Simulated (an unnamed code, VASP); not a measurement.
# Cross-check of HCl between VASP and the unnamed code, part 2 of 2

One calculation is typed for both programs; each brings its own data sets. How far apart do they land? Of the first pair: The two relaxations start from unlike cells of this crystal (the structure described is the unnamed code's start), so only their ends are compared.

VASP 6.6.1 and the unnamed code.

So far: The structure; VASP: relaxation of cell and atoms, PBE with D4; the unnamed code: relaxation of cell and atoms, PBE with D4; Side by side.

**5. The unnamed code: relaxation of cell and atoms, LDA**

Level of this step: the unnamed code beside VASP: Kohn-Sham DFT, plane waves, LDA (unnamed code).

The relaxed volume is the usual yardstick between codes: in a stiff, nearly cubic crystal its relative difference is about their pressure difference at one cell divided by the bulk modulus.

The two relaxations start from unlike cells of this crystal, so only their ends are compared.

Input file input.yaml:

```yaml
crystal:
  lattice:
    - [0.0, 3.7676014289, 3.7677659897]
    - [1.5335270859, 0.0, 3.7677659897]
    - [1.5335270859, 3.7676014289, 0.0]
  atoms:
    - { symbol: H, position: [0.0, 0.0, 0.0] }
    - { symbol: Cl, position: [0.5, 0.5, 0.5] }
kpoints:
  mp_grid: { grid: [8, 8, 8] }
hamiltonian:
  xc: lda
scf:
  occupations: { method: fixed }
output:
  forces: true
  stress: true
  eigenvalues: true
relax:
  adjacent_minimum: "off"
  f_tol: 0.001
  max_steps: 60
  cell: { stress_tol: 0.01 }
```

Run with:

```sh
> dft run input.yaml --threads 4 --pin off --max-ram 7168MiB --backend cpu --events-out ev --progress --plain --runs-dir out
```

Numbers of over 12 decimals in the logs are rounded to 6 here.

What it wrote:

```text
[...]
Crystal: 2 atoms, lattice volume = 43.538 Å³
Basis set: ecut = 420 eV, 821 PW (Γ)
Bands: 8, of which v1, the nominal top of the filled ones, is band 4 counted from 1 (3 counted from 0)
Symmetry: 8 space group operations
[...]
k-points: 95 of 512
[...]
P = ⅓ Tr σ = -0.0001 GPa (-0.001 kbar)
--- Band table (eV; the first three rows and the last of 95) ---
[...]
--- Relaxed structure (8 steps of the walk, 8 accepted, 2 SCFs on fresh bases) ---
[...]
cell:  # Å, volume = 32.7615 Å³
    - [0, 3.271663, 3.271658]
    - [1.530374, 0, 3.271658]
    - [1.530374, 3.271663, 0]
  atoms:
    - { symbol: H, position: [0, 0, 0] }
    - { symbol: Cl, position: [0.500000, 0.500000, 0.5] }
[key lines of the parts left out:]
SCF converged after 6 iterations
Free energy (F): -1060.108331 eV
Fermi energy:    -0.444873 eV
```

It took 5.7 s on 4 threads of Arm Neoverse V2, shared host.

**6. VASP: relaxation of cell and atoms, LDA**

Its own start cell and the same functional (in two slightly different forms) and mesh now go to VASP, with its own data sets.

Input file INCAR:

```
SYSTEM = HCl
PREC = Accurate
ENCUT = 500
EDIFF = 1E-07
NELM = 120
ISMEAR = 0
SIGMA = 0.01
LREAL = .FALSE.
ALGO = Normal
GGA = CA
NBANDS = 10
LORBIT = 11
LWAVE = .FALSE.
LCHARG = .FALSE.
ISIF = 3
IBRION = 2
NSW = 80
EDIFFG = -0.005
LASPH = .TRUE.
GGA_COMPAT = .FALSE.
NELMIN = 4
EFERMI = MIDGAP
KPAR = 2
```

Input file POSCAR:

```
HCl
1.0
    0.0000000000      3.2686174716      3.2687539908
    1.5289150433      0.0000000000      3.2687539908
    1.5289150433      3.2686174716      0.0000000000
H Cl
1 1
Direct
    0.0000000000      0.0000000000      0.0000000000
    0.5000000000      0.5000000000      0.5000000000
```

Input file KPOINTS:

```
Automatic mesh
0
Gamma
8 8 8
0 0 0
```

The projector-augmented-wave data sets are H and Cl (LDA family, release 64).

Run with:

```sh
> mpirun -np 2 vasp_std
```

What it wrote:

```text
[banner, memory and clock lines left out]
running    2 mpi-ranks, on    1 nodes
[...]
LDA part: xc-table for (Slater(with rela. corr.)+CA(PZ))
 , standard interpolation
 POSCAR, INCAR and KPOINTS ok, starting setup
[...]
entering main loop
       N       E                     dE             d eps       ncg     rms          rms(c)
DAV:   1     0.269630756691E+02    0.26963E+02   -0.32627E+03  1924   0.615E+02
DAV:   2    -0.480462692119E+01   -0.31768E+02   -0.30608E+02  2394   0.116E+02
DAV:   3    -0.624681276340E+01   -0.14422E+01   -0.14401E+01  2364   0.269E+01
DAV:   4    -0.625531179007E+01   -0.84990E-02   -0.84980E-02  2412   0.234E+00
[...]
DAV:  10    -0.620373790768E+01   -0.39234E-05   -0.45836E-06  2296   0.147E-02    0.366E-03
DAV:  11    -0.620373803610E+01   -0.12841E-06   -0.27869E-07  2592   0.365E-03    0.248E-03
DAV:  12    -0.620373804493E+01   -0.88344E-08   -0.54893E-08  1192   0.140E-03
   1 F= -.62037380E+01 E0= -.62037380E+01  d E =-.620374E+01
[... from here on, the cycles between the ionic steps are left out ...]
   2 F= -.62037662E+01 E0= -.62037662E+01  d E =-.281715E-04
   3 F= -.62037983E+01 E0= -.62037983E+01  d E =-.602866E-04
   4 F= -.62038202E+01 E0= -.62038202E+01  d E =-.821186E-04
   5 F= -.62038239E+01 E0= -.62038239E+01  d E =-.378370E-05
   6 F= -.62038490E+01 E0= -.62038490E+01  d E =-.288157E-04
   7 F= -.62038776E+01 E0= -.62038776E+01  d E =-.573957E-04
   8 F= -.62038809E+01 E0= -.62038809E+01  d E =-.607409E-04
   9 F= -.62038810E+01 E0= -.62038810E+01  d E =-.608356E-04
  10 F= -.62038810E+01 E0= -.62038810E+01  d E =-.608604E-04
  11 F= -.62038820E+01 E0= -.62038820E+01  d E =-.926563E-06
[...]
trial-energy change:   -0.000001  1 .order   -0.000001   -0.000001   -0.000001
 step:   1.1543(harm=  1.1543)  dis= 0.00000  next Energy=    -6.203885 (dE=-0.403E-05)
 reached required accuracy - stopping structural energy minimisation
```

Hardware: 2 MPI ranks of Intel Xeon Platinum 8375C at 2.90GHz (Ice Lake), shared host.

Parts of OUTCAR (step 6):

```text
  Total        0.0085795      0.0022879      0.0022727      0.0000000      0.0000000      0.0000000
  in kB        0.4262155      0.1136596      0.1129017      0.0000000      0.0000000      0.0000000
  external PRESSURE =       0.2175923 kB  Pullay stress =       0.0000000 kB

 POSITION                                       TOTAL-FORCE (eV/Angst)
 -----------------------------------------------------------------------------------
      1.52871      3.24783      0.00000        -0.000000      0.000000      0.000000
      1.52871      3.24783      3.24785         0.000000     -0.000000      0.000000
 -----------------------------------------------------------------------------------
    total drift:                                0.000000      0.000000      0.000000

  FREE ENERGIE OF THE ION-ELECTRON SYSTEM (eV)
  ---------------------------------------------------
  free  energy   TOTEN  =        -6.2038819505 eV

  energy  without entropy=       -6.2038819505  energy(sigma->0) =       -6.20388195

[... 2 parts as in an earlier step ...]

[... 2 further parts left out ...]
[key lines of the parts left out:]
E-fermi :  -0.1095
```

**7. Differences**

What differs besides the data sets and the points named for the pairs above, as far as they apply: the two LDA forms differ slightly; VASP's log shows a relativistic correction to its local exchange, the unnamed code's none. Total energies have different zeros and are not compared.

Both answers:

| quantity | unnamed code | VASP | difference |
| --- | --- | --- | --- |
| volume (Å³) | 32.76 | 32.25 | +1.58 % |
| edge a after relaxation, in the typed setting (Å) | 4.627 | 4.593 | +0.73 % |
| edge b after relaxation, in the typed setting (Å) | 3.612 | 3.590 | +0.62 % |

**8. The unnamed code: zone-centre phonons, PBE**

Second derivatives magnify differences that forces hide, and they need a tight electronic threshold.

The cell is taken from a series of runs on this material, whose earlier steps may have relaxed, scaled, displaced or heated it; both programs get it as it stands.

Input file input.yaml:

```yaml
crystal:
  lattice:
    - [0.0, 4.1272445845, 4.1272135127]
    - [1.5390050229, 0.0, 4.1272135127]
    - [1.5390050229, 4.1272445845, 0.0]
  atoms:
    - { symbol: H, position: [0.0, 0.0, 0.0] }
    - { symbol: Cl, position: [0.5, 0.5, 0.5] }
kpoints:
  mp_grid: { grid: [8, 8, 8] }
hamiltonian:
  xc: pbe
scf:
  occupations: { method: fixed }
output:
  eigenvalues: true
phonons:
  method: dfpt
  dielectric: true
  rigid_motions: translations
  qmesh: [2, 2, 2]
  temperatures: { t_max: 1000, t_step: 50 }
  qpath:
    path:
      - [[0.0, 0.0, 0.0], [0.49999624, 0.49999812, -1.88e-06], [-7.53e-06, 0.49999624, -0.50000376], [0.0, 0.0, 0.0], [0.0, -0.31952371, -0.31952371]]
      - [[-7.53e-06, 0.31951995, -0.68048005], [-7.53e-06, 0.49999624, -0.50000376]]
      - [[0.49999624, 0.49999812, -1.88e-06], [0.49999624, 0.24999812, -0.25000188], [-3.76e-06, -1.88e-06, -0.50000188], [0.0, 0.0, 0.0]]
    npoints: 10
```

Run with:

```sh
> dft run input.yaml --threads 4 --pin off --max-ram 7168MiB --backend cpu --events-out ev --progress --plain --runs-dir out
```

What it wrote:

```text
[...]
Crystal: 2 atoms, lattice volume = 52.431 Å³
Basis set: ecut = 420 eV, 1037 PW (Γ), exchange–correlation on 80×80×80 points (8 copies of the dense FFT grid, shifted against one another)
Bands: 8, of which v1, the nominal top of the filled ones, is band 4 counted from 1 (3 counted from 0)
Symmetry: 8 space group operations
k-points: 260 of 512 (irreducible under 1 space group operation, time reversal used)
[...]
largest difference from the sums on the solved wave vectors: F 6.07e-2 eV, S 1.04e-4 and C_V 5.10e-5 eV/K
  zero-point energy: 0.117152 eV/cell   skipped modes (ω ≤ 0): 5250, of them read as no rigid motion or as one in doubt: 5247 (2.657e0 modes/cell left out, lowest -2131.11 cm⁻¹)   left out of the sums: 4.43e-1 of the cell's modes: C_V's classical limit lies that fraction below 3 k_B per atom; for a crystal, a wire or a layer, F and S can be off by more, and a phonons.interpolated_qmesh denser along its periods is the remedy for the sampling
[key lines of the parts left out:]
SCF converged after 7 iterations
Free energy (F): -1095.747648 eV
Fermi energy:    -3.512583 eV
```

It took 2.5 min on 4 threads of Arm Neoverse V2, shared host.

**9. VASP: zone-centre phonons, PBE**

The same cell, functional and mesh now go to VASP, with its own data sets.

Input file INCAR:

```
SYSTEM = HCl
PREC = Accurate
ENCUT = 500
EDIFF = 1E-08
NELM = 120
ISMEAR = 0
SIGMA = 0.01
LREAL = .FALSE.
ALGO = Normal
GGA = PE
NBANDS = 10
LORBIT = 11
LWAVE = .FALSE.
LCHARG = .FALSE.
ISIF = 2
IBRION = 8
LEPSILON = .TRUE.
LASPH = .TRUE.
GGA_COMPAT = .FALSE.
EFERMI = MIDGAP
KPAR = 2
```

Input file POSCAR:

```
HCl
1.0
    0.0000000000      4.1272445845      4.1272135127
    1.5390050229      0.0000000000      4.1272135127
    1.5390050229      4.1272445845      0.0000000000
H Cl
1 1
Direct
    0.0000000000      0.0000000000      0.0000000000
    0.5000000000      0.5000000000      0.5000000000
```

KPOINTS is that of step 6.

The projector-augmented-wave data sets are H and Cl (PBE family, release 64).

Run with:

```sh
> mpirun -np 2 vasp_std
```

What it wrote:

```text
[banner, memory and clock lines left out]
running    2 mpi-ranks, on    1 nodes
[...]
[... a notice as in an earlier step ...]

 LDA part: xc-table for (Slater+PW92), standard interpolation
 POSCAR, INCAR and KPOINTS ok, starting setup
[...]
entering main loop
       N       E                     dE             d eps       ncg     rms          rms(c)
DAV:   1     0.320234794142E+02    0.32023E+02   -0.28832E+03  1900   0.575E+02
DAV:   2    -0.346388992747E+01   -0.35487E+02   -0.34341E+02  2396   0.112E+02
DAV:   3    -0.563794424781E+01   -0.21741E+01   -0.21721E+01  2340   0.316E+01
DAV:   4    -0.565630342378E+01   -0.18359E-01   -0.18357E-01  2708   0.330E+00
[...]
DAV:  11    -0.560381093822E+01   -0.30264E-07   -0.10764E-06  2892   0.710E-03    0.675E-03
DAV:  12    -0.560381108915E+01   -0.15094E-06   -0.27715E-07  2204   0.308E-03    0.428E-04
DAV:  13    -0.560381109052E+01   -0.13699E-08   -0.12250E-08  2454   0.745E-04
   1 F= -.56038111E+01 E0= -.56038111E+01  d E =0.000000E+00
[...]
RMM:  14    -0.203971592759E+00    0.25963E-09    0.31043E-07  3341   0.117E-04    0.821E-08
 first order change of Fermi-energy   0.88090E-03
 force on displaced ion       2 direction 2 :   0.000   2.931   0.000
 Born effective charge ion    2 direction 2 :   0.000  -0.238   0.000
 Linear response progress:
  Degree of freedom:   6/  6
       N       E                     dE             d eps       ncg     rms          rms(c)
RMM:   1    -0.202646085081E+00   -0.20265E+00    0.15654E-03  3845   0.275E+00
RMM:   2    -0.203049289826E+00   -0.40320E-03   -0.13068E-03  3050   0.301E-01    0.110E-01
RMM:   3    -0.203471383439E+00   -0.42209E-03   -0.35078E-05  3226   0.445E-02    0.683E-02
RMM:   4    -0.204019939291E+00   -0.54856E-03   -0.20792E-05  3087   0.276E-02    0.789E-03
[...]
RMM:   9    -0.203971104430E+00   -0.38874E-06   -0.16155E-08  3554   0.174E-04    0.121E-05
RMM:  10    -0.203971115589E+00   -0.11159E-07   -0.12288E-08  3809   0.125E-04    0.437E-06
RMM:  11    -0.203971109846E+00    0.57437E-08    0.58669E-08  3773   0.119E-04    0.155E-06
 first order change of Fermi-energy   0.37002E-03
 force on displaced ion       2 direction 3 :   0.000   0.000   2.930
 Born effective charge ion    2 direction 3 :   0.000   0.000  -0.238
 Born effective charges drift removed
 Linear response finished
```

From OUTCAR (step 9):

```text
  Total       -0.1210808     -0.0260630     -0.0260575      0.0000000      0.0000000      0.0000000
  in kB       -3.6999739     -0.7964303     -0.7962626      0.0000000      0.0000000      0.0000000
  external PRESSURE =      -1.7642223 kB  Pullay stress =       0.0000000 kB

 POSITION                                       TOTAL-FORCE (eV/Angst)
 -----------------------------------------------------------------------------------
      0.00000      0.00000      0.00000        -0.000000      0.000000      0.000000
      1.53901      4.12724      4.12721         0.000000     -0.000000     -0.000000
 -----------------------------------------------------------------------------------
    total drift:                               -0.000000     -0.000000     -0.000000

 MACROSCOPIC STATIC DIELECTRIC TENSOR (including local field effects in DFT)
 ------------------------------------------------------
           9.339577     0.000000    -0.000000
           0.000000     1.690852     0.000000
          -0.000000     0.000000     1.690856
 ------------------------------------------------------

 MACROSCOPIC STATIC DIELECTRIC TENSOR IONIC CONTRIBUTION
 ------------------------------------------------------
           0.000000     0.000000     0.000000
           0.000000     0.000000     0.000000
           0.000000     0.000000     0.000000
 ------------------------------------------------------

[... 1 part as in an earlier step ...]

[... 1 further part left out ...]
```

Energies printed during the response cycles are not total energies of the cell. With imaginary modes the cell is no minimum, so the ionic parts of its dielectric, piezoelectric and elastic tensors have no meaning.

**10. Differences**

What differs besides the data sets and the points named for the pairs above, as far as they apply: VASP's run holds the zone centre alone; VASP's response is taken on the typed mesh, the unnamed code refines its own for the field response alone. Total energies have different zeros and are not compared.

The two programs side by side:

| quantity | unnamed code | VASP | difference |
| --- | --- | --- | --- |
| ε∞ xx | 6.57 | 9.34 | -29.67 % |
| ε∞ yy | 1.69 | 1.69 | -0.11 % |
| ε∞ zz | 1.69 | 1.69 | -0.11 % |
| Born charge of H1 (mean of the diagonal) (e) | 2.27 | 2.80 | -0.53 |
| Born charge of Cl2 (mean of the diagonal) (e) | -2.27 | -2.80 | +0.53 |
| optical mode 1 (imaginary, printed as negative) (cm⁻¹) | -2131.1 | -2171.3 | +40.2 |
| optical mode 2 to 3 (imaginary, printed as negative) (cm⁻¹) | -910.1 | -905.4 | -4.7 |

Modes are paired by rising frequency, not by their patterns, so a pair may set unlike modes beside each other; they are those without the splitting of longitudinal modes.

**11. Results**

| Property | Result |
| --- | --- |
| difference in volume (relaxation of cell and atoms, PBE with D4) | 2.5 % |
| difference in volume (relaxation of cell and atoms, LDA) | 1.6 % |
| difference in ε∞ xx (zone-centre phonons, PBE) | -30 % |

In words: The difference in ε∞ xx is -30 % (zone-centre phonons, PBE), beyond the 5 % picked in this series as the mark of a large difference. What causes the difference of the relaxation of cell and atoms, PBE with D4 pair stays open here. What causes the difference of the relaxation of cell and atoms, LDA pair stays open here. What causes the difference of the zone-centre phonons, PBE pair stays open here. 1 further pair of this series is not shown here. Such differences can come from data sets, numerical settings and the points named under the comparisons, not from the functional's error against experiment.

**Correction: too coarse a k mesh for the dielectric tensor**

The dielectric tensor of VASP's phonon run in step 9 comes from a 8×8×8 mesh. It converges far more slowly with the k mesh than the energy does, because the transitions with the least energy weigh most and often lie in a small part of the zone. VASP doesn't warn of that, so only denser meshes can show it.

The rerun has a denser mesh (without the modes, to save time). Changes to INCAR:

```diff
-IBRION = 8
-KPAR = 2
+KPAR = 1
```

KPOINTS:

```
Automatic mesh
0
Gamma
32 32 32
0 0 0
```

VASP rounds the bands to 16 for these ranks. The runs side by side:

| run | k mesh | ε∞ xx | ε∞ yy |
| --- | --- | --- | --- |
| first run | 8×8×8 | 9.340 | 1.691 |
| the same again | 8×8×8 | 9.340 | 1.691 |
| test | 12×12×12 | 7.383 | 1.690 |
| test | 16×16×16 | 6.804 | 1.690 |
| test | 24×24×24 | 6.594 | 1.690 |
| rerun | 32×32×32 | 6.579 | 1.690 |

The last two rows agree within 0.015 in ε∞, so these results are converged in this setting to about that. The first run was on 2 MPI ranks of Intel Xeon Platinum 8375C at 2.90GHz (Ice Lake), shared host. The new runs used another build of VASP 6.6.1, on 16 MPI ranks of AMD EPYC (Zen 3) in a virtual machine, shared host.

ε∞ xx goes from 9.340 to 6.579 (-29.6 %). These values supersede the first ones. Other numbers and conclusions above still rest on the first settings, and may be off too.

Beside the unnamed code, whose run is unchanged and keeps its own mesh (differences are the unnamed code less VASP):

| quantity | unnamed code | VASP, first | VASP, rerun | difference, first | difference, rerun |
| --- | --- | --- | --- | --- | --- |
| ε∞ xx | 6.569 | 9.340 | 6.579 | -2.771 | -0.010 |
| ε∞ yy | 1.689 | 1.691 | 1.690 | -0.002 | -0.001 |
| mean Born charge of the first H (e) | 2.269 | 2.801 | 2.277 | -0.531 | -0.008 |
| mean Born charge of the first Cl (e) | -2.269 | -2.801 | -2.277 | +0.531 | +0.008 |

The rerun lies closer to the unnamed code in every row, so VASP's set-up was at least part of the first difference there.

[Lines on the potential files, build, host, timing and source positions are cut from VASP's logs without a mark.]

[Logs are printed without paths, hosts, clocks, repeated set-up lines and the standing remarks that a program may print on its own settings, such as how far it seeks lower states.]

[Hosts, paths, dates, database ids (printed as entryN), source tags and the programs' standing remarks are cut or masked in the printed files.]

[VASP runs that did not converge can be left out without a line of their own.]
